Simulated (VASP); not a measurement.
# TlCl (Pm-3m) in VASP: G0W0 quasiparticle levels with PBE

Aim: the G0W0 quasiparticle levels of TlCl with PBE.

Program: VASP 6.6.1. These are calculated values, not measurements. Logs are shortened: lines on timing, memory, paths and dates and some standing lists are left out, and cuts for length are marked.

### 1 The cell of the first run

The structure is cubic, space group Pm-3m (No. 221). The conventional cell has a = 3.794 Å, b = 3.794 Å, c = 3.794 Å, α = 90.00°, β = 90.00°, γ = 90.00°. Tl (site symmetry m-3m) has 8 Cl at 3.29 Å and 6 Tl at 3.79 Å within 4.3 Å. Cl (site symmetry m-3m) has 8 Tl at 3.29 Å and 6 Cl at 3.79 Å within 4.3 Å.

### 2 G0W0 quasiparticle levels, PBE

POSCAR reads:

```
TlCl
1.0
    3.7936346943      0.0000000000      0.0000000000
    0.0000000000      3.7936346943      0.0000000000
    0.0000000000      0.0000000000      3.7936346943
Tl Cl
1 1
Direct
    0.0000000000      0.0000000000      0.0000000000
    0.5000000000      0.5000000000      0.5000000000
```

INCAR.step1 reads:

```
SYSTEM = TlCl
PREC = Accurate
ENCUT = 500
EDIFF = 1E-8
ISMEAR = 0
SIGMA = 0.01
LREAL = .FALSE.
LASPH = .TRUE.
NELM = 80
ALGO = Normal
LWAVE = .TRUE.
LCHARG = .FALSE.
GGA = PE
```

INCAR.step2 reads:

```
SYSTEM = TlCl
PREC = Accurate
ENCUT = 500
EDIFF = 1E-8
ISMEAR = 0
SIGMA = 0.01
LREAL = .FALSE.
LASPH = .TRUE.
NELM = 1
ALGO = Exact
LWAVE = .TRUE.
LCHARG = .FALSE.
GGA = PE
NBANDS = 99
LOPTICS = .TRUE.
ISTART = 1
```

INCAR.step3 reads:

```
SYSTEM = TlCl
PREC = Accurate
ENCUT = 500
EDIFF = 1E-8
ISMEAR = 0
SIGMA = 0.01
LREAL = .FALSE.
LASPH = .TRUE.
ALGO = EVGW0
LWAVE = .FALSE.
LCHARG = .FALSE.
GGA = PE
NELMGW = 1
NBANDS = 99
ENCUTGW = 80.0
NOMEGA = 48
PRECFOCK = Fast
ISTART = 1
NBANDSGW = 19
```

KPOINTS reads:

```
regular mesh
0
G
  8 8 8
  0 0 0
```

Potentials or basis: VASP PAW PBE potentials, release 64 (Tl_d_GW, Cl_GW).

Launch:

```
$ cat potpaw_PBE.64/Tl_d_GW/POTCAR potpaw_PBE.64/Cl_GW/POTCAR > POTCAR
$ cp INCAR.step1 INCAR
$ mpirun -np 1 vasp_std > vasp.out
$ cp INCAR.step2 INCAR
$ mpirun -np 1 vasp_std > vasp.out
$ cp INCAR.step3 INCAR
$ mpirun -np 1 vasp_std > vasp.out
```

OUTCAR:

```text
SYSTEM = TlCl
   PREC = Accurate
   ENCUT = 500
   EDIFF = 1E-8
   ISMEAR = 0
   LREAL = .FALSE.
   LASPH = .TRUE.
   GGA = PE
   NELMGW = 1
   ENCUTGW = 80.0
   PRECFOCK = Fast
   ISTART = 1

 ion  position               nearest neighbor table
   1  0.000  0.000  0.000-
   2  0.500  0.500  0.500-

  LATTYP: Found a simple cubic cell.
 ALAT       =     3.7936346943

  Lattice vectors:

 A1 = (   3.7936346943,   0.0000000000,   0.0000000000)
 A2 = (   0.0000000000,   3.7936346943,   0.0000000000)
 A3 = (   0.0000000000,   0.0000000000,   3.7936346943)

Analysis of symmetry for initial positions (statically):
=====================================================================
 Subroutine PRICEL returns:
 Original cell was already a primitive cell.

 Routine SETGRP: Setting up the symmetry group for a
 simple cubic supercell.

 Subroutine GETGRP returns: Found 48 space group operations
 (whereof 48 operations were pure point group operations)
 out of a pool of 48 trial point group operations.

The static configuration has the point symmetry O_h .

Analysis of symmetry for dynamics (positions and initial velocities):
=====================================================================
 Subroutine PRICEL returns:
 Original cell was already a primitive cell.

 Routine SETGRP: Setting up the symmetry group for a
 simple cubic supercell.

 Subroutine GETGRP returns: Found 48 space group operations
 (whereof 48 operations were pure point group operations)
 out of a pool of 48 trial point group operations.

The dynamic configuration has the point symmetry O_h .

 Subroutine INISYM returns: Found 48 space group operations
 (whereof 48 operations are pure point group operations),
 and found     1 'primitive' translations

----------------------------------------------------------------------------------------

                                     Primitive cell

  volume of cell :      54.5967

  direct lattice vectors                    reciprocal lattice vectors
     3.793634694  0.000000000  0.000000000     0.263599445  0.000000000  0.000000000
     0.000000000  3.793634694  0.000000000     0.000000000  0.263599445  0.000000000
     0.000000000  0.000000000  3.793634694     0.000000000  0.000000000  0.263599445

  length of vectors
     3.793634694  3.793634694  3.793634694     0.263599445  0.263599445  0.263599445

  position of ions in fractional coordinates (direct lattice)
     0.000000000  0.000000000  0.000000000
     0.500000000  0.500000000  0.500000000

  ion indices of the primitive-cell ions
   primitive index   ion index
                 1           1
                 2           2

----------------------------------------------------------------------------------------

 KPOINTS: regular mesh

Automatic generation of k-mesh.
 Grid dimensions read from file:
 generate k-points for:    8    8    8

 Generating k-lattice:

  Cartesian coordinates                     Fractional coordinates (reciprocal lattice)
     0.032949931  0.000000000  0.000000000     0.125000000  0.000000000  0.000000000
     0.000000000  0.032949931  0.000000000     0.000000000  0.125000000  0.000000000
     0.000000000  0.000000000  0.032949931     0.000000000  0.000000000  0.125000000

  Length of vectors
     0.032949931  0.032949931  0.032949931

  Shift w.r.t. Gamma in fractional coordinates (k-lattice)
     0.000000000  0.000000000  0.000000000

 Subroutine IBZKPT returns following result:
 ===========================================

 Found     35 irreducible k-points:

 Following reciprocal coordinates:
            Coordinates               Weight
  0.000000  0.000000  0.000000      1.000000
  0.125000  0.000000  0.000000      6.000000
  0.250000  0.000000  0.000000      6.000000
  0.375000  0.000000  0.000000      6.000000
  0.500000  0.000000  0.000000      3.000000
  0.125000  0.125000  0.000000     12.000000
[... 16 lines left out ...]
  0.375000  0.375000  0.125000     24.000000
  0.500000  0.375000  0.125000     24.000000
 [... further k-points ...]
   k-points           NKPTS =     35   k-points in BZ     NKDIM =    512   number of bands    NBANDS=     99
   number of dos      NEDOS =    301   number of ions     NIONS =      2
   total plane-waves  NPLWV =  21952
   dimension x,y,z NGX =    28 NGY =   28 NGZ =   28
   dimension x,y,z NGXF=    56 NGYF=   56 NGZF=   56
   ions per type =               1   1
   NGX,Y,Z   is equivalent  to a cutoff of  12.27, 12.27, 12.27 a.u.
   NGXF,Y,Z  is equivalent  to a cutoff of  24.54, 24.54, 24.54 a.u.
 SYSTEM =  TlCl
   PREC   = accura    normal or accurate (medium, high low for compatibility)
   ISTART =      1    job   : 0-new  1-cont  2-samecut
   ICHARG =      0    charge: 1-file 2-atom 10-const
   ISPIN  =      1    spin polarized calculation?
   LNONCOLLINEAR =      F non collinear calculations
   LSORBIT =      F    spin-orbit coupling
   LASPH  =      T    aspherical Exc in radial PAW
   ENCUT  =  500.0 eV  36.75 Ry    6.06 a.u.   6.92  6.92  6.92*2*pi/ulx,y,z
   NELM   =     60;   NELMIN=  2; NELMDL=  0     # of ELM steps
   EDIFF  = 0.1E-07   stopping-criterion for ELM
   LREAL  =      F    real-space projection
   EDIFFG = 0.1E-06   stopping-criterion for IOM
   NSW    =      0    number of steps for IOM
   IBRION =     -1    ionic relax: 0-MD 1-quasi-New 2-CG
   NFREE  =      0    steps in history (QN), initial steepest desc. (CG)
   ISIF   =      0    stress and relaxation
   ISYM   =      3    0-nonsym 1-usesym 2-fastsym
   POTIM  = 0.5000    time-step for ionic-motion
   TEBEG  =    0.0;   TEEND  =   0.0 temperature during run
   PSTRESS=    0.0 pullay stress
   NELECT =      22.0000    total number of electrons
   NUPDOWN=      -1.0000    fix difference up-down
   EMIN   =  10.00;   EMAX   =-10.00  energy-range for DOS
   EFERMI =   0.00;   METHOD = LEGACY
   ISMEAR =     0;   SIGMA  =   0.01  broadening in eV -4-tet -1-fermi 0-gaus
   EFERMI_NEDOS =   21; number of points for ismear=-14 and -15
   IALGO  =     38    algorithm
   IMIX   =      4    mixing-type and parameters
     AMIX     =   0.40;   BMIX     =  1.00
     AMIX_MAG =   1.60;   BMIX_MAG =  1.00
  volume/ion in A,a.u.               =      27.30       184.22
  Fermi-wavevector in a.u.,A,eV,Ry     =   1.209187  2.285033 19.893537  1.462134
  Thomas-Fermi vector in A             =   2.344772
   LORBIT       =      0    0 simple, 1 ext, 2 COOP (PROOUT), +10 PAW based schemes
   GGA     = PE    functional components
   LHFCALC =     T    Hartree Fock is set to
   PRECFOCK=fast      Normal, Fast or Accurate (Low or Medium for compatibility)
   ENCUT4O =  -1.0   cutoff for four orbital integrals eV
   NKREDX  =     1    reduce k-point grid by
   NKREDY  =     1    reduce k-point grid by
   NKREDZ  =     1    reduce k-point grid by
   AEXX    =    1.0000 exact exchange contribution
   HFSCREEN=    0.0000 screening length (either q_TF or 0.3 A-1)
   HFSCREENC=   0.0000 screening length for correlation (either q_TF or 0.3 A-1)
   ENCUTFOCK=  -1.0 apply spherical cutoff to Coloumb kernel
   IVDW    =     0    specifies the selected vdW correction
   LEPSILON=     F    determine dielectric tensor
   LRPA    =     F    only Hartree local field effects (RPA)
   LRPAFORCE           =     F    calculate RPA forces
   ENCUTGW             =  80.0    cutoff for response function in eV
   ENCUTGWSOFT         =  64.0    soft cutoff for Coulomb kernel in GW response function in eV
   ENCUTLF             =  -1.0    cutoff for local field effects
   NELMGW              =     1    number of iterations in solving QP/BSE equation
   NELMHF              =     1    number of iterations in the inner HF iteration
   NKREDLFX            =     1    NKREDLFY  =   1   NKREDLFZ  =   1
 non-spin polarized calculation
 Gauss-broadening in eV      SIGMA  =   0.01
  energy-cutoff  :      500.00
  volume of cell :       54.60
 maximum number of plane-waves:      1406
 NGX is ok and might be reduce to    28
  NGX = 16; NGY = 16; NGZ = 16
   NGX = 13   NGY = 13   NGZ = 13
 maximum number of plane-waves:        96
 NGX is ok and might be reduce to    14

 QP shifts <psi_nk| G(iteration)W_0 |psi_nk>: iteration 1
 for sc-GW calculations column KS-energies equals QP-energies in previous step
 and V_xc(KS)=  KS-energies - (<T + V_ion + V_H > + <T+V_H+V_ion>^1  + <V_x>^1)

 k-point   1 :       0.0000    0.0000    0.0000
  band No.  KS-energies  QP-energies   sigma(KS)   V_xc(KS)     V^pw_x(r,r')   Z            occupation Imag(sigma)

      1    -124.0097    -136.9794     -28.1545     -11.8244     -34.7057       0.7942       2.0000       0.9484
      2     -12.7829     -14.1140     -16.5552     -14.7712     -23.9428       0.7461       2.0000       2.5191
      3      -8.8044     -11.8270     -19.8419     -16.1412     -23.6220       0.8167       2.0000       0.7905
      4      -8.8044     -11.8270     -19.8419     -16.1412     -23.6220       0.8167       2.0000       0.7905
      5      -8.5362     -11.5676     -20.1475     -16.4524     -23.9635       0.8204       2.0000       0.7772
      6      -8.5362     -11.5676     -20.1475     -16.4524     -23.9635       0.8204       2.0000       0.7772
[... 11 lines left out ...]
     18      15.1208      16.7860      -9.3079     -11.2835      -4.9966       0.8429       0.0000      -0.9098
     19      15.1208      16.7860      -9.3079     -11.2835      -4.9966       0.8429       0.0000      -0.9098

 k-point   2 :       0.1250    0.0000    0.0000
  band No.  KS-energies  QP-energies   sigma(KS)   V_xc(KS)     V^pw_x(r,r')   Z            occupation Imag(sigma)

      1    -124.0098    -136.9382     -28.1545     -11.8247     -34.7057       0.7917       2.0000       0.9485
      2     -12.7446     -14.0651     -16.5903     -14.8191     -23.9819       0.7456       2.0000       2.5107
      3      -8.8020     -11.8249     -19.8465     -16.1456     -23.6268       0.8168       2.0000       0.7902
      4      -8.7763     -11.7985     -19.8650     -16.1667     -23.6444       0.8172       2.0000       0.7886
      5      -8.5497     -11.5815     -20.1295     -16.4335     -23.9468       0.8203       2.0000       0.7799
      6      -8.5497     -11.5815     -20.1295     -16.4335     -23.9468       0.8203       2.0000       0.7799
[... 11 lines left out ...]
     18      15.0415      16.6263      -8.8612     -10.7292      -4.5940       0.8484       0.0000      -0.9199
     19      15.0415      16.6263      -8.8612     -10.7292      -4.5940       0.8484       0.0000      -0.9199

 k-point   3 :       0.2500    0.0000    0.0000
  band No.  KS-energies  QP-energies   sigma(KS)   V_xc(KS)     V^pw_x(r,r')   Z            occupation Imag(sigma)

      1    -124.0098    -136.9153     -28.1545     -11.8249     -34.7057       0.7903       2.0000       0.9485
      2     -12.6488     -13.9419     -16.6814     -14.9438     -24.0850       0.7442       2.0000       2.4902
      3      -8.7962     -11.8195     -19.8577     -16.1563     -23.6382       0.8168       2.0000       0.7893
      4      -8.7104     -11.7312     -19.9106     -16.2187     -23.6881       0.8182       2.0000       0.7860
      5      -8.5821     -11.6119     -20.0870     -16.3888     -23.9077       0.8193       2.0000       0.7865
      6      -8.5821     -11.6119     -20.0870     -16.3888     -23.9077       0.8193       2.0000       0.7865
[... 11 lines left out ...]
     18      15.0791      16.7831      -9.1904     -11.2118      -4.9197       0.8430       0.0000      -0.8835
     19      15.2518      16.7774      -8.5287     -10.3151      -4.2347       0.8540       0.0000      -0.9711

 k-point   4 :       0.3750    0.0000    0.0000
  band No.  KS-energies  QP-energies   sigma(KS)   V_xc(KS)     V^pw_x(r,r')   Z            occupation Imag(sigma)
[... 435 lines left out ...]
 k-point  23 :       0.3750    0.3750    0.1250
  band No.  KS-energies  QP-energies   sigma(KS)   V_xc(KS)     V^pw_x(r,r')   Z            occupation Imag(sigma)

      1    -124.0098    -136.9232     -28.1545     -11.8250     -34.7057       0.7908       2.0000       0.9485
      2     -12.4008     -13.6541     -16.9566     -15.2656     -24.3321       0.7411       2.0000       2.4099
      3      -8.6795     -11.7007     -19.9542     -16.2639     -23.7305       0.8187       2.0000       0.7811
      4      -8.6323     -11.6520     -20.0067     -16.3148     -23.8350       0.8179       2.0000       0.7978
      5      -8.6124     -11.6383     -20.0442     -16.3460     -23.8624       0.8182       2.0000       0.7882
      6      -8.5709     -11.5677     -20.0682     -16.4083     -23.9098       0.8188       2.0000       0.7916
[... 11 lines left out ...]
     18      14.7492      16.0302      -7.9729      -9.4574      -3.7162       0.8629       0.0000      -0.9704
     19      15.5605      17.0606      -8.3077     -10.0713      -3.9808       0.8506       0.0000      -0.9441

 k-point  24 :       0.5000    0.3750    0.1250
  band No.  KS-energies  QP-energies   sigma(KS)   V_xc(KS)     V^pw_x(r,r')   Z            occupation Imag(sigma)

      1    -124.0098    -136.9636     -28.1545     -11.8248     -34.7057       0.7933       2.0000       0.9485
      2     -12.3785     -13.6304     -16.9840     -15.2943     -24.3528       0.7409       2.0000       2.4013
      3      -8.6720     -11.6930     -19.9628     -16.2733     -23.7375       0.8188       2.0000       0.7795
      4      -8.6365     -11.6569     -20.0031     -16.3094     -23.8300       0.8177       2.0000       0.7973
      5      -8.6108     -11.6369     -20.0465     -16.3484     -23.8643       0.8183       2.0000       0.7877
      6      -8.5765     -11.5638     -20.0506     -16.4006     -23.9001       0.8184       2.0000       0.7959
[... 11 lines left out ...]
     18      15.1302      16.7710      -8.7330     -10.6299      -4.4778       0.8650       0.0000      -1.0147
     19      15.6796      17.0243      -7.9238      -9.4994      -3.5835       0.8535       0.0000      -0.9466

 [... further k-points ...]
```

Wall time 2.2 h (1 thread of Intel Xeon Platinum 8259CL at 2.50GHz (Skylake/Cascade Lake), shared host); peak memory 2.1 GiB.

Results:

```yaml
Quasiparticle_gap: 3.49 eV
Least_direct_quasiparticle_gap: 3.49 eV
Band_gap_of_the_starting_levels_on_the_mesh: 2.00 eV
Least_direct_gap_of_the_starting_levels_on_the_mesh: 2.00 eV
```

Caveat: screening cutoff and mesh are small and nothing is extrapolated, so the quasiparticle values aren't converged; spin-orbit coupling is left out, which moves the levels of the heavy elements.

A closer look at the VASP input:

There is a warning in the output of the VASP run above:

```
Automatic setting of frequency mesh for GW failed. Frequency mesh
properly not suitable for determining QP energies. Consider
increasing number of kpoints.
```

The frequency grid, with NOMEGA = 48 and OMEGAMAX left to VASP, is too coarse for a Kohn–Sham gap of 2.00 eV. The warning speaks of k-points, but it appears when OMEGAMAX/NOMEGA is more than about half the Kohn–Sham gap, and a denser frequency grid ends it on the same k mesh.

So the calculation was run again with these lines in the INCAR, all else as before:

```
NOMEGA = 96
OMEGAMAX = 30
```

The warning no longer appears. A third run, with NOMEGA = 192, tests whether that is enough.

|  | first run | second run | third run |
| --- | --- | --- | --- |
| quasiparticle gap (eV) | 3.49 | 2.96 | 2.95 |

The coarse grid made the gap 0.53 eV wider than the second run's. Refining further moves it by only 0.01 eV, so about 2.95 eV is the value to keep from these settings. The k mesh, the bands and the response cutoff are unchanged, so this says nothing about their convergence.

All runs used VASP 6.6.1, the later ones in a build with local bug fixes that don't change this comparison. The second took 53 min on one core of an Intel Xeon 6975P-C, on a shared host.
